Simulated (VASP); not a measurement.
# CsEu3 (Fm-3m) in VASP: further runs

The runs below take CsEu3 through single point, with PBE.

Everything below comes from runs of VASP 6.6.1. Logs are shortened: lines on timing, memory, paths and dates and some standing lists are left out, and cuts for length are marked.

### 1 The cell of the first run

Symmetry: Fm-3m, No. 225, cubic system. The conventional cell has a = 9.770 Å, b = 9.770 Å, c = 9.770 Å, α = 90.00°, β = 90.00°, γ = 90.00°. Cs (site symmetry m-3m) has 14 Eu at 4.23 to 4.88 Å within 5.5 Å. Eu (site symmetry -43m) has 4 Cs at 4.23 Å and 10 Eu at 4.23 to 4.88 Å within 5.5 Å. Eu (site symmetry m-3m) has 8 Eu at 4.23 Å and 6 Cs at 4.88 Å within 5.5 Å.

### 2 Single point, PBE, collinear spin, ferromagnetic start

Input file INCAR:

```
SYSTEM = CsEu3
PREC = Accurate
ENCUT = 520
EDIFF = 1E-6
ISMEAR = -1
SIGMA = 0.1
LREAL = .FALSE.
LASPH = .TRUE.
NELM = 150
ALGO = Normal
ISIF = 2
LWAVE = .FALSE.
LCHARG = .FALSE.
ISPIN = 2
MAGMOM = 0 9.1 9.1 9.1
LORBIT = 11
LMAXMIX = 6
GGA = PE
NBANDS = 42
```

Input file KPOINTS:

```
Automatic mesh
0
G
  4 4 4
  0 0 0
```

Input file POSCAR:

```
CsEu3
1.0
    0.0000000000      4.8848832617      4.8848832617
    4.8848832617      0.0000000000      4.8848832617
    4.8848832617      4.8848832617      0.0000000000
Cs Eu
1 3
Direct
    0.0000000000      0.0000000000      0.0000000000
    0.2500000000      0.2500000000      0.2500000000
    0.7500000000      0.7500000000      0.7500000000
    0.5000000000      0.5000000000      0.5000000000
```

Potentials or basis: VASP PAW PBE potentials, release 64 (Cs_sv, Eu).

Run with:

```
> cat potpaw_PBE.64/Cs_sv/POTCAR potpaw_PBE.64/Eu/POTCAR > POTCAR
> mpirun -np 1 vasp_std > vasp.out
```

OUTCAR:

```text
SYSTEM = CsEu3
   PREC = Accurate
   ENCUT = 520
   EDIFF = 1E-6
   ISMEAR = -1
   LREAL = .FALSE.
   LASPH = .TRUE.
   NELM = 150
   ISIF = 2
   ISPIN = 2
   LORBIT = 11
   GGA = PE

 ion  position               nearest neighbor table
   1  0.000  0.000  0.000-
   2  0.250  0.250  0.250-
   3  0.750  0.750  0.750-
   4  0.500  0.500  0.500-

  LATTYP: Found a face centered cubic cell.
 ALAT       =     9.7697665234

  Lattice vectors:

 A1 = (   0.0000000000,   4.8848832617,   4.8848832617)
 A2 = (   4.8848832617,   0.0000000000,   4.8848832617)
 A3 = (   4.8848832617,   4.8848832617,   0.0000000000)

Analysis of symmetry for initial positions (statically):
=====================================================================
 Subroutine PRICEL returns:
 Original cell was already a primitive cell.

 Routine SETGRP: Setting up the symmetry group for a
 face centered cubic supercell.

 Subroutine GETGRP returns: Found 48 space group operations
 (whereof 48 operations were pure point group operations)
 out of a pool of 48 trial point group operations.

The static configuration has the point symmetry O_h .

Analysis of symmetry for dynamics (positions and initial velocities):
=====================================================================
 Subroutine PRICEL returns:
 Original cell was already a primitive cell.

 Routine SETGRP: Setting up the symmetry group for a
 face centered cubic supercell.

 Subroutine GETGRP returns: Found 48 space group operations
 (whereof 48 operations were pure point group operations)
 out of a pool of 48 trial point group operations.

The dynamic configuration has the point symmetry O_h .

Analysis of structural, dynamic, and magnetic symmetry:
=====================================================================
 Subroutine PRICEL returns:
 Original cell was already a primitive cell.

 Routine SETGRP: Setting up the symmetry group for a
 face centered cubic supercell.

 Subroutine GETGRP returns: Found 48 space group operations
 (whereof 48 operations were pure point group operations)
 out of a pool of 48 trial point group operations.

The overall configuration has the point symmetry O_h .

 Subroutine INISYM returns: Found 48 space group operations
 (whereof 48 operations are pure point group operations),
 and found     1 'primitive' translations

[... 108 lines left out ...]
   AEXX    =    0.0000 exact exchange contribution
   IVDW    =     0    specifies the selected vdW correction
   LEPSILON=     F    determine dielectric tensor
   LRPA    =     F    only Hartree local field effects (RPA)
 spin polarized calculation
  energy-cutoff  :      520.00
  volume of cell :      233.13
 maximum number of plane-waves:      6314
 NGX is ok and might be reduce to    54

 number of electron      59.9999998 magnetization      22.3371548

 Free energy of the ion-electron system (eV)
  ---------------------------------------------------
  ext. energy  EPLUGINS =         0.00000000
  ---------------------------------------------------
  free energy    TOTEN  =       -34.05953120 eV

  energy without entropy =      -33.87378920  energy(sigma->0) =      -33.96666020

 E-fermi :   1.3871     XC(G=0):  -7.5705

 val. band max:        1.3703170646   @ k =   0.5000   0.0000   0.0000
 cond. band min:       1.4060769367   @ k =   0.5000   0.0000   0.0000
 fundamental gap:      0.0357598721
 Fermi energy:         1.3871042499

 spin component 1

 k-point     1 :       0.0000    0.0000    0.0000
  band No.  band energies     occupation
      1     -40.6679      1.00000
      2     -40.6665      1.00000
      3     -40.5935      1.00000
      4     -21.3800      1.00000
      5     -19.4854      1.00000
      6     -19.4854      1.00000
[... 349 lines left out ...]
     41       0.8669      0.99453
     42       1.7233      0.03352
 Fermi energy:         1.3871042499

 spin component 2

 k-point     1 :       0.0000    0.0000    0.0000
  band No.  band energies     occupation
      1     -37.4885      1.00000
      2     -37.4862      1.00000
      3     -37.4227      1.00000
      4     -21.3563      1.00000
      5     -17.1687      1.00000
      6     -17.1687      1.00000
[... 349 lines left out ...]
     41       5.6174      0.00000
     42       5.6495      0.00000

------------------------ aborting loop because EDIFF is reached ----------------------------------------

  FORCE on cell =-STRESS in cart. coord.  units (eV):
  Direction    XX          YY          ZZ          XY          YZ          ZX
  --------------------------------------------------------------------------------------
  -------------------------------------------------------------------------------------
  Total       -1.1003841     -1.1003841     -1.1003841      0.0000000      0.0000000     -0.0000000
  in kB       -7.5624469     -7.5624469     -7.5624469      0.0000000      0.0000000     -0.0000000
  external PRESSURE =      -7.5624469 kB  Pullay stress =       0.0000000 kB

 VOLUME and BASIS-vectors are now :
 -----------------------------------------------------------------------------
  energy-cutoff  :      520.00
  volume of cell :      233.13
      direct lattice vectors                 reciprocal lattice vectors
     0.000000000  4.884883262  4.884883262    -0.102356591  0.102356591  0.102356591
     4.884883262  0.000000000  4.884883262     0.102356591 -0.102356591  0.102356591
     4.884883262  4.884883262  0.000000000     0.102356591  0.102356591 -0.102356591

 POSITION                                       TOTAL-FORCE (eV/Angst)
 -----------------------------------------------------------------------------------
      0.00000      0.00000      0.00000         0.000000     -0.000000      0.000000
      2.44244      2.44244      2.44244        -0.000000     -0.000000     -0.000000
      7.32732      7.32732      7.32732         0.000000      0.000000      0.000000
      4.88488      4.88488      4.88488         0.000000     -0.000000      0.000000
 -----------------------------------------------------------------------------------
    total drift:                                0.000000      0.000000     -0.000000

  FREE ENERGIE OF THE ION-ELECTRON SYSTEM (eV)
  ---------------------------------------------------
  free  energy   TOTEN  =       -34.0595311972 eV

  energy  without entropy=      -33.8737892011  energy(sigma->0) =      -33.96666020

 total charge

# of ion       s       p       d       f       tot
--------------------------------------------------
    1        1.855   4.644   0.061   0.000   6.561
    2        2.085   5.721   0.177   6.744  14.727
    3        2.085   5.721   0.177   6.744  14.727
    4        2.082   5.726   0.185   6.724  14.717
--------------------------------------------------
tot          8.107  21.813   0.601  20.211  50.732

 magnetization (x)

# of ion       s       p       d       f       tot
--------------------------------------------------
    1        0.008   0.007   0.012   0.000   0.028
    2       -0.003  -0.104   0.108   6.743   6.743
    3       -0.003  -0.104   0.108   6.743   6.743
    4       -0.003  -0.104   0.110   6.723   6.726
--------------------------------------------------
tot         -0.001  -0.305   0.338  20.208  20.240
```

stdout:

```text
POSCAR found type information on POSCAR CsEu
 POSCAR found :  2 types and       4 ions
 scaLAPACK will be used
 LDA part: xc-table for (Slater+PW92), standard interpolation
 POSCAR, INCAR and KPOINTS ok, starting setup
 FFT: planning ... GRIDC
[... 17 lines left out ...]
|     is unoccupied at all k-points. It is always recommended to include      |
|     a few unoccupied bands to accelerate the convergence of                 |
|     molecular-dynamics runs (even for insulators or semiconductors),        |
|     since the presence of unoccupied bands improves wavefunction            |
|     prediction and helps to suppress 'band-crossings'.                      |
|                                                                             |
 -----------------------------------------------------------------------------
```

It took 22 min on 1 thread of Intel Xeon Platinum 8488C (Sapphire Rapids), shared host; peak memory 0.6 GiB.

Results:

```yaml
Free_energy: -34.0595 eV
Pressure: -0.8 GPa
Net_moment: 22.34 μB per cell
Site_moments: Cs +0.03; Eu +6.74, +6.73 (equal values listed once) μB
Valence_electrons_inside_the_program's_atomic_spheres: Cs 6.56; Eu 14.73, 14.72 (equal values listed once)
```

Caveat: the highest band isn't always empty, so the run may have too few bands; spin-orbit coupling is left out, which moves the levels of the heavy elements; semilocal functionals describe open f shells poorly, which spoils levels, moments and volumes. The state reached can hang on the start; a lower one may exist.

### 3 Single point, PBE, collinear spin, ferromagnetic start

This run uses another cell than the first one, of 59.64 Å³/atom.

Input file INCAR:

```
PREC     = Accurate       # precision mode
ENCUT    = 520            # plane-wave cutoff, eV
EDIFF    = 1E-6           # SCF threshold, eV
ISMEAR   = -1             # smearing method
SIGMA    = 0.1            # smearing width, eV
LREAL    = False          # projectors in reciprocal space
LASPH    = True           # aspherical terms in the spheres
NELM     = 150            # most SCF steps
ALGO     = Normal         # electronic algorithm
ISIF     = 2              # what is computed and relaxed
LWAVE    = False          # write WAVECAR
LCHARG   = False          # write CHGCAR
ISPIN    = 2              # spin polarisation
MAGMOM   = 0 9.1 9.1 9.1  # initial moments
LORBIT   = 11             # projections on sites
LMAXMIX  = 6              # l up to which the mixer works
GGA      = PE             # functional
NBANDS   = 42             # bands
```

Input file KPOINTS:

```
Automatic mesh
0
Gamma
  4 4 4
```

Input file POSCAR:

```
CsEu3
1.0
    0.0000000000      4.9224607635      4.9224607635
    4.9224607635      0.0000000000      4.9224607635
    4.9224607635      4.9224607635      0.0000000000
Cs Eu
1 3
Direct
    0.0000000000      0.0000000000      0.0000000000
    0.2500000000      0.2500000000      0.2500000000
    0.7500000000      0.7500000000      0.7500000000
    0.5000000000      0.5000000000      0.5000000000
```

Potentials or basis: VASP PAW PBE potentials, release 64 (Cs_sv, Eu).

Run with:

```
> cat potpaw_PBE.64/Cs_sv/POTCAR potpaw_PBE.64/Eu/POTCAR > POTCAR
> mpirun -np 1 vasp_std > vasp.out
```

OUTCAR:

```text
PREC = Accurate
   ENCUT = 520
   EDIFF = 1E-6
   ISMEAR = -1
   LREAL = False
   LASPH = True
   NELM = 150
   ISIF = 2
   ISPIN = 2
   LORBIT = 11
   GGA = PE

 ion  position               nearest neighbor table
   1  0.000  0.000  0.000-
   2  0.250  0.250  0.250-
   3  0.750  0.750  0.750-
   4  0.500  0.500  0.500-

  LATTYP: Found a face centered cubic cell.
 ALAT       =     9.8449215270

  Lattice vectors:

 A1 = (   0.0000000000,   4.9224607635,   4.9224607635)
 A2 = (   4.9224607635,   0.0000000000,   4.9224607635)
 A3 = (   4.9224607635,   4.9224607635,   0.0000000000)

Analysis of symmetry for initial positions (statically):
[... 905 lines left out ...]

------------------------ aborting loop because EDIFF is reached ----------------------------------------

  FORCE on cell =-STRESS in cart. coord.  units (eV):
  Direction    XX          YY          ZZ          XY          YZ          ZX
  --------------------------------------------------------------------------------------
  -------------------------------------------------------------------------------------
  Total       -1.3579484     -1.3579484     -1.3579484     -0.0000000     -0.0000000      0.0000000
  in kB       -9.1204667     -9.1204667     -9.1204667     -0.0000000     -0.0000000      0.0000000
  external PRESSURE =      -9.1204667 kB  Pullay stress =       0.0000000 kB

 VOLUME and BASIS-vectors are now :
 -----------------------------------------------------------------------------
  energy-cutoff  :      520.00
  volume of cell :      238.55
      direct lattice vectors                 reciprocal lattice vectors
     0.000000000  4.922460764  4.922460764    -0.101575213  0.101575213  0.101575213
     4.922460764  0.000000000  4.922460764     0.101575213 -0.101575213  0.101575213
     4.922460764  4.922460764  0.000000000     0.101575213  0.101575213 -0.101575213

 POSITION                                       TOTAL-FORCE (eV/Angst)
 -----------------------------------------------------------------------------------
      0.00000      0.00000      0.00000        -0.000000     -0.000000     -0.000000
      2.46123      2.46123      2.46123         0.000000      0.000000      0.000000
      7.38369      7.38369      7.38369        -0.000000     -0.000000     -0.000000
      4.92246      4.92246      4.92246        -0.000000     -0.000000     -0.000000
 -----------------------------------------------------------------------------------
    total drift:                                0.000000      0.000000      0.000000

  FREE ENERGIE OF THE ION-ELECTRON SYSTEM (eV)
  ---------------------------------------------------
  free  energy   TOTEN  =       -34.0331184300 eV

  energy  without entropy=      -33.8490928324  energy(sigma->0) =      -33.94110563

 total charge

# of ion       s       p       d       f       tot
--------------------------------------------------
    1        1.855   4.647   0.058   0.000   6.560
    2        2.085   5.722   0.171   6.749  14.726
    3        2.085   5.722   0.171   6.749  14.726
    4        2.081   5.727   0.179   6.730  14.716
--------------------------------------------------
tot          8.105  21.818   0.578  20.227  50.729

 magnetization (x)

# of ion       s       p       d       f       tot
--------------------------------------------------
    1        0.008   0.007   0.011   0.000   0.026
    2       -0.003  -0.105   0.104   6.748   6.744
    3       -0.003  -0.105   0.104   6.748   6.744
    4       -0.003  -0.105   0.106   6.729   6.727
--------------------------------------------------
tot         -0.001  -0.308   0.325  20.224  20.240
```

OSZICAR:

```text
N       E                     dE             d eps       ncg     rms          rms(c)
DAV:   1     0.688093264024E+03    0.68809E+03   -0.19573E+04  1618   0.508E+03
DAV:   2     0.247569807690E+03   -0.44052E+03   -0.38110E+03  2040   0.623E+02
[... lines left out ...]
DAV:  67    -0.340331128678E+02   -0.15585E-05   -0.15583E-05   990   0.127E-02    0.515E-02
DAV:  68    -0.340331141965E+02   -0.13287E-05   -0.13308E-05   990   0.925E-03    0.512E-02
DAV:  69    -0.340331154358E+02   -0.12393E-05   -0.12402E-05   990   0.998E-03    0.537E-02
DAV:  70    -0.340331165163E+02   -0.10805E-05   -0.10758E-05   990   0.803E-03    0.528E-02
DAV:  71    -0.340331175440E+02   -0.10277E-05   -0.10153E-05   990   0.102E-02    0.557E-02
DAV:  72    -0.340331184300E+02   -0.88600E-06   -0.88508E-06   990   0.124E-02
   1 F= -.34033118E+02 E0= -.33941106E+02  d E =-.184026E+00  mag=    22.3073
```

stdout:

```text
POSCAR found type information on POSCAR CsEu
 POSCAR found :  2 types and       4 ions
 scaLAPACK will be used
 LDA part: xc-table for (Slater+PW92), standard interpolation
 POSCAR, INCAR and KPOINTS ok, starting setup
 FFT: planning ... GRIDC
[... 17 lines left out ...]
|     is unoccupied at all k-points. It is always recommended to include      |
|     a few unoccupied bands to accelerate the convergence of                 |
|     molecular-dynamics runs (even for insulators or semiconductors),        |
|     since the presence of unoccupied bands improves wavefunction            |
|     prediction and helps to suppress 'band-crossings'.                      |
|                                                                             |
 -----------------------------------------------------------------------------
```

It took 14 min on 1 thread of Intel Xeon Platinum 8488C (Sapphire Rapids), shared host; peak memory 0.59 GiB.

What came out:

```yaml
Free_energy: -34.0331 eV
Pressure: -0.9 GPa
Net_moment: 22.31 μB per cell
Site_moments: Cs +0.03; Eu +6.74, +6.73 (equal values listed once) μB
Valence_electrons_inside_the_program's_atomic_spheres: Cs 6.56; Eu 14.73, 14.72 (equal values listed once)
```

Caveat: the highest band isn't always empty, so the run may have too few bands; spin-orbit coupling is left out, which moves the levels of the heavy elements; semilocal functionals describe open f shells poorly, which spoils levels, moments and volumes. The state reached can hang on the start; a lower one may exist.

A closer look at the VASP input:

The output of the VASP runs behind these results holds a warning:

```
Your highest band is occupied at some k-points! Unless you are
performing a calculation for an insulator or semiconductor, without
unoccupied bands, you have included TOO FEW BANDS!! Please increase
the parameter NBANDS in file INCAR to ensure that the highest band
is unoccupied at all k-points. It is always recommended to include
a few unoccupied bands to accelerate the convergence of
molecular-dynamics runs (even for insulators or semiconductors),
since the presence of unoccupied bands improves wavefunction
prediction and helps to suppress 'band-crossings'.
```

With so few bands the highest one wasn't always empty. A run without an empty band can't tell whether further states should be occupied, and if they should, its results are off.

The runs in the next table were repeated with the change shown and all else as before. The warning no longer appears.

| run | change | quantity | first run | second run |
| --- | --- | --- | --- | --- |
| CsEu3, PBE, 4×4×4 mesh, input cell of 58.28 Å³ per atom | NBANDS 42 → 59 | size of the cell's net moment (μB) | 22.34 | 22.50 |
| CsEu3, PBE, 4×4×4 mesh, input cell of 59.64 Å³ per atom | NBANDS 42 → 59 | size of the cell's net moment (μB) | 22.31 | 22.46 |

As far as this setting goes, the second runs' values are the better ones. The other settings and the input cells are as before, and weren't tested. What the text above works out from the first values needs another look.

All runs used VASP 6.6.1, the later ones in a build with local bug fixes that don't change this comparison. The second runs took 10 min to 11 min each on one core of an Intel Xeon, on a shared host.
